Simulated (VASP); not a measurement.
**GW on WS2 (Tungstenite)**

How does the gap of WS2 (Tungstenite) change from the starting functional to GW? The cell has space group P6_3/mmc. The start is a cell from a database of measured crystal structures.

Program: VASP 6.6.1. Level of theory: PBE, no spin polarisation; plane waves and PAW (W_sv_GW, S_GW), in the first sound run; inputs show where later runs differ. Results are calculated unless marked as measured.

This is a report of a sequence of runs, with most program output left out.

## Step 1: Set-up

Symmetry: P6_3/mmc, No. 194, hexagonal system. Conventional cell: a = 3.153 Å, b = 3.153 Å, c = 12.323 Å, α = 90.00°, β = 90.00°, γ = 120.00°. Nearest to W lie 6 S at 2.40 Å. Nearest to S lie 3 W at 2.40 Å. Farther neighbours and most contacts between anions are not listed.

## Step 2: Ground state

The orbitals come from a self-consistent PBE run with a tight EDIFF and a narrow smearing. KPOINTS_OPT adds the bands along a path, which shows whether the mesh holds the band edges.

INCAR

```
SYSTEM = WS2
PREC = Accurate
ENCUT = 340
EDIFF = 1E-08
NELM = 100
ISMEAR = 0
SIGMA = 0.01
LREAL = .FALSE.
ALGO = Normal
GGA = PE
NBANDS = 32
LASPH = .TRUE.
LORBIT = 11
LWAVE = .TRUE.
LCHARG = .FALSE.
KPAR = 8
```

POSCAR

```
WS2
1.0
    3.1532000000      0.0000000000      0.0000000000
   -1.5766000000      2.7307513032      0.0000000000
    0.0000000000      0.0000000000     12.3230000000
W S
2 4
Direct
    0.3333333333      0.6666666667      0.2500000000
    0.6666666667      0.3333333333      0.7500000000
    0.3333333333      0.6666666667      0.6225000000
    0.6666666667      0.3333333333      0.1225000000
    0.3333333333      0.6666666667      0.8775000000
    0.6666666667      0.3333333333      0.3775000000
```

KPOINTS

```
Automatic mesh
0
Gamma
6 6 2
0 0 0
```

KPOINTS_OPT

```
Line mode
12
Line-mode
Reciprocal
  0.00000000   0.00000000   0.00000000 GAMMA
  0.50000000   0.00000000   0.00000000 M

  0.50000000   0.00000000   0.00000000 M
  0.33333333   0.33333333   0.00000000 K

  0.33333333   0.33333333   0.00000000 K
  0.00000000   0.00000000   0.00000000 GAMMA

  0.00000000   0.00000000   0.00000000 GAMMA
  0.00000000   0.00000000   0.50000000 A

  0.00000000   0.00000000   0.50000000 A
  0.50000000   0.00000000   0.50000000 L

  0.50000000   0.00000000   0.50000000 L
  0.33333333   0.33333333   0.50000000 H

  0.33333333   0.33333333   0.50000000 H
  0.00000000   0.00000000   0.50000000 A

  0.50000000   0.00000000   0.50000000 L
  0.50000000   0.00000000   0.00000000 M

  0.33333333   0.33333333   0.00000000 K
  0.33333333   0.33333333   0.50000000 H
```

Potentials, in the order of the species: W_sv_GW and S_GW (PBE family, release 64).

The run is started by

```sh
$ mpirun -np 8 vasp_std
```

Elapsed: 34 s, on 8 MPI ranks of AMD EPYC 7R43, shared host; peak memory 1.5 GiB.

This step gave:

```
free energy (TOTEN)               : -51.2738 eV
Fermi energy                      : 8.060 eV
pressure                          : 2.703 GPa
least gap on mesh and path        : 0.9768 eV
least direct gap on mesh and path : 1.836 eV
```

The highest empty bands on the path are converged less tightly, to about 0.1 eV. The electronic bands at the labelled points (eV, zero at the valence-band top; v1 is the highest filled band, c1 the lowest empty one):

```
          point     v4     v3     v2     v1    c1    c2    c3    c4
              Γ  -2.19  -1.51  -1.23   0.00  2.31  2.31  2.32  2.32
0.45 of the way  -2.54  -1.76  -1.48  -1.35  1.35  1.87  2.10  2.27
              M  -1.97  -1.76  -1.71  -1.53  2.32  2.37  2.60  2.90
0.45 of the way  -3.00  -2.62  -1.26  -1.00  2.01  2.13  2.81  2.84
              K  -2.93  -2.93  -0.74  -0.54  1.30  1.30  2.05  3.28
0.45 of the way  -2.13  -2.00  -1.54  -1.51  0.98  1.89  2.20  2.25
              Γ  -2.19  -1.51  -1.23   0.00  2.31  2.31  2.32  2.33
0.45 of the way  -2.20  -2.06  -0.79  -0.06  2.31  2.31  2.31  2.31
              A  -2.22  -2.22  -0.32  -0.32  2.30  2.30  2.30  2.30
0.45 of the way  -2.27  -2.27  -1.35  -1.35  1.75  1.75  1.98  1.98
              L  -1.87  -1.87  -1.60  -1.60  2.34  2.34  2.78  2.78
0.45 of the way  -2.86  -2.86  -1.12  -1.12  2.07  2.07  2.85  2.85
              H  -3.11  -3.11  -0.65  -0.65  1.30  1.30  2.58  2.58
0.45 of the way  -2.12  -2.12  -1.52  -1.52  1.38  1.38  2.32  2.32
              A  -2.22  -2.22  -0.32  -0.32  2.30  2.30  2.30  2.32
      jump to L  -1.87  -1.87  -1.60  -1.60  2.34  2.34  2.78  2.78
0.45 of the way  -1.93  -1.80  -1.67  -1.55  2.33  2.36  2.67  2.86
              M  -1.97  -1.76  -1.71  -1.53  2.32  2.37  2.60  2.90
      jump to K  -2.93  -2.93  -0.74  -0.54  1.30  1.30  2.05  3.28
0.45 of the way  -3.00  -3.00  -0.72  -0.57  1.30  1.30  2.17  3.08
              H  -3.11  -3.11  -0.65  -0.65  1.30  1.30  2.58  2.58
```

Of the projections kept (W, S), the largest for each band there; the rest of the weight can lie on other orbitals:

```
point      v4      v3      v2      v1      c1      c2      c3      c4
    Γ  W 0.52  S 0.96  W 0.79  W 0.69  W 0.50  W 0.50  S 0.51  S 0.51
    M  S 0.89  S 0.88  W 0.56  W 0.66  W 0.96  W 0.96  W 0.86  W 0.90
    K  S 0.73  S 0.73  W 0.80  W 0.77  W 0.94  W 0.94  W 0.68  W 0.65
    Γ  W 0.52  S 0.96  W 0.79  W 0.69  W 0.50  W 0.50  S 0.51  S 0.54
    A  W 0.52  W 0.52  W 0.63  W 0.63  S 0.51  S 0.51  S 0.51  S 0.51
    L  S 0.88  S 0.88  W 0.61  W 0.61  W 0.96  W 0.96  W 0.88  W 0.88
```

The cell has a gap of 0.977 eV on mesh and path and a pressure of +2.7 GPa, which holds the misfit of the given cell and coordinates with this functional, and any error of cutoff, mesh and data sets. Spin-orbit coupling is left out, which can shift or reorder these edges. Forces of up to 0.14 eV/Å remain in these settings.

## Step 3: Empty bands

The next step needs empty bands that the ground-state run didn't converge, so the Hamiltonian is diagonalised exactly for NBANDS bands, in a single step. LOPTICS writes the k-derivatives of the orbitals (WAVEDER), which give the long-wavelength limit of the screening.

INCAR

```
SYSTEM = WS2
PREC = Accurate
ENCUT = 340
ISMEAR = 0
SIGMA = 0.01
LREAL = .FALSE.
GGA = PE
NBANDS = 176
LASPH = .TRUE.
ALGO = Exact
NELM = 1
LWAVE = .TRUE.
LCHARG = .FALSE.
LOPTICS = .TRUE.
NEDOS = 1000
CSHIFT = 0.1
```

POSCAR is that of step 2.

KPOINTS is that of step 2.

The run is started by

```sh
$ mpirun -np 8 vasp_std
```

Elapsed: 23 s, on 8 MPI ranks; peak memory 1.9 GiB.

The gap is read at the computed k points alone, so it is an upper bound if they miss the band edges.

A gap read on the k-mesh alone can miss the band edges.

Numbers from this step:

| Property | Result |
| --- | --- |
| gap on the k-mesh | 0.9768 eV |
| least direct gap on the k-mesh | 1.836 eV |

WAVECAR now holds 176 bands for 52 electrons. Its independent-particle dielectric tensor has xx, yy, zz = 15.3, 15.3, 9.4 on this mesh, which isn't tested for convergence in mesh or bands and lacks local fields.

## Step 4: G0W0, ENCUTGW 80, bands in the sums 176

This step: G0W0 on PBE, no spin polarisation; plane waves and PAW (W_sv_GW, S_GW) (VASP 6.6.1).

One pass of GW corrects the levels to first order, with G and W from the starting orbitals.

INCAR

```
SYSTEM = WS2
PREC = Accurate
ENCUT = 340
ISMEAR = 0
SIGMA = 0.01
LREAL = .FALSE.
GGA = PE
NBANDS = 176
LASPH = .TRUE.
ALGO = EVGW0
NELMGW = 1
ENCUTGW = 80
NOMEGA = 48
PRECFOCK = Fast
NBANDSGW = 40
LWAVE = .FALSE.
LCHARG = .FALSE.
```

POSCAR is that of step 3.

KPOINTS is that of step 3.

The run is started by

```sh
$ mpirun -np 8 vasp_std
```

Wall time 6.2 min (8 MPI ranks); peak memory 1.8 GiB; 49 min of CPU time.

Numbers from this step:

```yaml
quasiparticle_gap_on_the_mesh: 1.458 eV
smallest_direct_quasiparticle_gap_on_the_mesh: 2.492 eV
gap_of_the_starting_orbitals_on_the_mesh: 0.9768 eV
```

GW takes the gap from 0.977 to 1.458 eV. Spin-orbit coupling is left out. The value holds for 176 bands, ENCUTGW = 80 eV and this mesh, and isn't shown to be converged in them. VASP warns that the automatic setting of its frequency mesh failed and advises more k points, so the value is in doubt.

## Step 5: Empty bands

This step: PBE, no spin polarisation; plane waves and PAW (W_sv_GW, S_GW) (VASP 6.6.1).

The empty bands are made again, for the run that follows.

INCAR

```
SYSTEM = WS2
PREC = Accurate
ENCUT = 340
ISMEAR = 0
SIGMA = 0.01
LREAL = .FALSE.
GGA = PE
NBANDS = 280
LASPH = .TRUE.
ALGO = Exact
NELM = 1
LWAVE = .TRUE.
LCHARG = .FALSE.
LOPTICS = .TRUE.
NEDOS = 1000
CSHIFT = 0.1
```

POSCAR is that of step 4.

KPOINTS is that of step 4.

The run is started by

```sh
$ mpirun -np 8 vasp_std
```

Elapsed: 26 s, on 8 MPI ranks; peak memory 1.9 GiB.

WAVECAR now holds 280 bands for 52 electrons.

## Step 6: G0W0, ENCUTGW 110, bands in the sums 280

This step: G0W0 on PBE, no spin polarisation; plane waves and PAW (W_sv_GW, S_GW) (VASP 6.6.1).

ENCUTGW rises to 110 eV and the bands with it, to about the number of plane waves under that cutoff.

INCAR

```
SYSTEM = WS2
PREC = Accurate
ENCUT = 340
ISMEAR = 0
SIGMA = 0.01
LREAL = .FALSE.
GGA = PE
NBANDS = 280
LASPH = .TRUE.
ALGO = EVGW0
NELMGW = 1
ENCUTGW = 110
NOMEGA = 48
PRECFOCK = Fast
NBANDSGW = 40
LWAVE = .FALSE.
LCHARG = .FALSE.
```

POSCAR is that of step 5.

KPOINTS is that of step 5.

The run is started by

```sh
$ mpirun -np 8 vasp_std
```

Run time: 9.7 min. Hardware: 8 MPI ranks; peak memory 2.5 GiB.

The gap is now 1.494 eV, +37 meV against the GW run before. Spin-orbit coupling is left out. VASP warns that the automatic setting of its frequency mesh failed and advises more k points, so the value is in doubt.

## Step 7: Empty bands

This step: PBE, no spin polarisation; plane waves and PAW (W_sv_GW, S_GW) (VASP 6.6.1).

INCAR

```
SYSTEM = WS2
PREC = Accurate
ENCUT = 340
ISMEAR = 0
SIGMA = 0.01
LREAL = .FALSE.
GGA = PE
NBANDS = 400
LASPH = .TRUE.
ALGO = Exact
NELM = 1
LWAVE = .TRUE.
LCHARG = .FALSE.
LOPTICS = .TRUE.
NEDOS = 1000
CSHIFT = 0.1
```

POSCAR is that of step 6.

KPOINTS is that of step 6.

The run is started by

```sh
$ mpirun -np 8 vasp_std
```

It took 28 s on 8 MPI ranks; peak memory 1.9 GiB.

WAVECAR now holds 400 bands for 52 electrons.

## Step 8: G0W0, ENCUTGW 140, bands in the sums 400

This step: G0W0 on PBE, no spin polarisation; plane waves and PAW (W_sv_GW, S_GW) (VASP 6.6.1).

ENCUTGW rises to 140 eV and the bands with it, to about the number of plane waves under that cutoff.

INCAR

```
SYSTEM = WS2
PREC = Accurate
ENCUT = 340
ISMEAR = 0
SIGMA = 0.01
LREAL = .FALSE.
GGA = PE
NBANDS = 400
LASPH = .TRUE.
ALGO = EVGW0
NELMGW = 1
ENCUTGW = 140
NOMEGA = 48
PRECFOCK = Fast
NBANDSGW = 40
LWAVE = .FALSE.
LCHARG = .FALSE.
```

POSCAR is that of step 7.

KPOINTS is that of step 7.

The run is started by

```sh
$ mpirun -np 8 vasp_std
```

Wall time 15 min (8 MPI ranks); peak memory 3.6 GiB; 2.1 h of CPU time.

The gap is now 1.517 eV, +23 meV against the GW run before. Spin-orbit coupling is left out. VASP warns that the automatic setting of its frequency mesh failed and advises more k points, so the value is in doubt.

## Step 9: G0W0, one more run, ENCUTGW 140, bands in the sums 400

This run repeats the step with a slip in the input.

INCAR is that of step 8.

POSCAR is that of step 8.

KPOINTS is that of step 8.

The run is started by

```sh
$ mpirun -np 8 vasp_std
```

It took 16 min on 8 MPI ranks; peak memory 3.4 GiB.

The run was cut off at its time limit.

The fault in the input: no derivatives of the orbitals. 

## Step 10: Summary

This step: GW series: G0W0 on PBE; plane waves and PAW (VASP 6.6.1).

This step runs nothing: it gathers the runs above.

This step gave:

```
gap extrapolated to a complete basis        : 1.560 eV
direct gap extrapolated to a complete basis : 2.477 eV
```

Cost is wall time times ranks on a shared host, with the step that makes the empty bands. GW runs:

```
level  bands  ENCUTGW (eV)  NOMEGA  k mesh  starting gap (eV)  quasiparticle gap (eV)  direct gap (eV)  cost (core minutes)
 G0W0    176            80      48   6x6x2             0.9768                   1.458            2.492                52.68
 G0W0    280           110      48   6x6x2             0.9768                   1.494            2.483                81.21
 G0W0    400           140      48   6x6x2             0.9768                   1.517            2.486                127.5
```

## Step 11: What came out

| Property | Result |
| --- | --- |
| G0W0 on PBE, 400 bands, ENCUTGW 140 eV, NOMEGA 48, mesh 6×6×2 | 0.977 → 1.517 eV |
| G0W0 on PBE, 176 bands, ENCUTGW 80 eV, NOMEGA 48, mesh 6×6×2 | 0.977 → 1.458 eV |
| gap at a complete basis (linear in ENCUTGW^-3/2) | 1.56 eV |

G0W0 gives a quasiparticle gap of 1.517 eV on the mesh, 0.54 eV over the PBE gap on the same mesh. On mesh and path the starting valence top lies at Γ and the conduction bottom at (0.167, 0.167, 0), so the starting gap is indirect. Both points lie on the GW mesh. The steps of the series move the gap by +37, +23 meV; the last costs 1.6 times the one before. The last step lies within a tolerance of 30 meV, picked for this account, and the last two together move the gap by +59 meV. Extrapolated from the last three points to a complete basis, the gap is 1.56 eV, +43 meV from the dearest run. The extrapolation removes the error of the response basis alone, at this mesh, ENCUT and data set. Spin-orbit coupling is left out; with W in the cell it can split or shift band edges, by an amount that depends on which atoms form them and isn't tested here. VASP warned that the automatic setting of its frequency mesh failed, and advised more k points, in all GW runs. Those values are in doubt. Not tabulated here, as repeats of values shown or as unfit to read for their mesh, reference level or band range: eps2 curves (empty bands); eps1 curves and static values (empty bands); gaps (empty bands). The run with no derivatives of the orbitals reached its time limit and gave no result.

## A fault in the set-up: too few frequencies

The log of the run of step 4 flags a fault:

```text
 -----------------------------------------------------------------------------
|                                                                             |
|           W    W    AA    RRRRR   N    N  II  N    N   GGGG   !!!           |
|           W    W   A  A   R    R  NN   N  II  NN   N  G    G  !!!           |
|           W    W  A    A  R    R  N N  N  II  N N  N  G       !!!           |
|           W WW W  AAAAAA  RRRRR   N  N N  II  N  N N  G  GGG   !            |
|           WW  WW  A    A  R   R   N   NN  II  N   NN  G    G                |
|           W    W  A    A  R    R  N    N  II  N    N   GGGG   !!!           |
|                                                                             |
|     Automatic setting of frequency mesh for GW failed. Frequency mesh       |
|     properly not suitable for determining QP energies. Consider             |
|     increasing number of kpoints.                                           |
|                                                                             |
 -----------------------------------------------------------------------------
```

With NOMEGA = 48 and the range left to VASP, the grid reaches 423 eV, and near 10 eV its points lie 0.98 eV apart. Its first step, 1.12 eV, is too large beside a starting gap of 0.98 eV. The warning suggests more k points, but the grid itself can be refined on the same mesh. A coarse grid also brings a wide broadening, because the default CSHIFT goes as OMEGAMAX/NOMEGA, and that shifts the quasiparticle levels.

The cure is more frequencies, with the end of the grid's dense part (OMEGAMAX) set by hand. CSHIFT is fixed as well, or the broadening would change with every grid. After a fresh ground state and empty bands, the GW step runs with these changes:

```diff
-NOMEGA = 48
+NOMEGA = 384
+MAXMEM = 1400
+OMEGAMAX = 30
+CSHIFT = 0.2
```

MAXMEM only caps each rank's memory. Started by `mpirun -np 16 vasp_std`, it gives these band edges in OUTCAR:

```text
 k-point   1 :       0.0000    0.0000    0.0000
  band No.  KS-energies  QP-energies   sigma(KS)   V_xc(KS)     V^pw_x(r,r')   Z            occupation Imag(sigma)
    ...
     26       7.8831       8.0441     -15.0150     -15.2258     -15.9213       0.7634       2.0000       0.0182
    ...
 k-point   5 :       0.1667    0.1667    0.0000
  band No.  KS-energies  QP-energies   sigma(KS)   V_xc(KS)     V^pw_x(r,r')   Z            occupation Imag(sigma)
    ...
     27       8.8599       9.3423     -13.2552     -13.8794      -9.9468       0.7727       0.0000      -0.0319
```

One finer run alone wouldn't show convergence, so it is part of a series:

| run | NOMEGA | OMEGAMAX (eV) | CSHIFT (eV) | spacing near 10 eV (eV) | grid warning | gap (eV) | wall time |
| --- | --- | --- | --- | --- | --- | --- | --- |
| first run | 48 | default | default | 0.98 | yes | 1.458 | 6.2 min |
| the same again | 48 | default | default | 0.98 | yes | 1.458 | 2.9 min |
| test | 192 | 30 | 0.4 | 0.31 | no | 1.312 | 3.2 min |
| test | 192 | 30 | 0.2 | 0.31 | no | 1.302 | 3.1 min |
| rerun | 384 | 30 | 0.2 | 0.15 | no | 1.298 | 3.5 min |

Doubling the grid from 192 to 384 points moves the gap by 4 meV, and the warning is gone. Halving the broadening from 0.4 to 0.2 eV moves it by 10 meV. The rerun is thus converged in the frequency integration to about 0.02 eV. The first run was on 8 MPI ranks of AMD EPYC 7R43 (Zen 3), shared host. The new runs used another build of VASP 6.6.1, on 16 MPI ranks of AMD EPYC (Zen 4) in a virtual machine, shared host.

Each of these GW runs was repeated in this way:

| run | first gap (eV) | rerun (eV) | change (eV) | direct gap (eV) | NOMEGA | last doubling (eV) | wall time, on various hosts |
| --- | --- | --- | --- | --- | --- | --- | --- |
| G0W0 on PBE, 176 bands, ENCUTGW 80 eV (step 4) | 1.458 | 1.298 | -0.160 | 2.492 → 2.334 | 48 → 384 | -0.004 | 6.2 min (8 ranks) → 3.5 min (16 ranks) |
| G0W0 on PBE, 280 bands, ENCUTGW 110 eV (step 6) | 1.494 | 1.336 | -0.158 | 2.483 → 2.325 | 48 → 384 | -0.004 | 9.7 min (8 ranks) → 7.8 min (14 ranks) |
| G0W0 on PBE, 400 bands, ENCUTGW 140 eV (step 8) | 1.517 | 1.360 | -0.157 | 2.485 → 2.330 | 48 → 384 | -0.003 | 15 min (8 ranks) → 17 min (16 ranks) |

The coarse grids put every gap about 0.16 eV too high. The reruns' values replace them. Differences between these gaps change by up to 0.002 eV. The gap extrapolated in ENCUTGW^(-3/2) (from 3 runs) becomes 1.405 eV in place of 1.560 eV. Any other number above that rests on the quasiparticle levels is still that of the coarse grid. Convergence in the bands, the response cutoff and the k mesh is a separate matter, which this test doesn't settle.

[Lines on the potential files, build, host, timing and source positions are cut from VASP's logs without a mark.]

[Logs are printed without paths, hosts, clocks, repeated set-up lines and the standing remarks that a program may print on its own settings, such as how far it seeks lower states.]

[Hosts, paths, dates, database ids (printed as entryN), source tags and the programs' standing remarks are cut or masked in the printed files.]

[Pressures printed for these runs are not shown converged in the cutoff: they can be off by several GPa and have the wrong sign.]

[In band tables of VASP the shares of atoms and orbitals are scaled to a sum of 1 inside the atoms' spheres.]
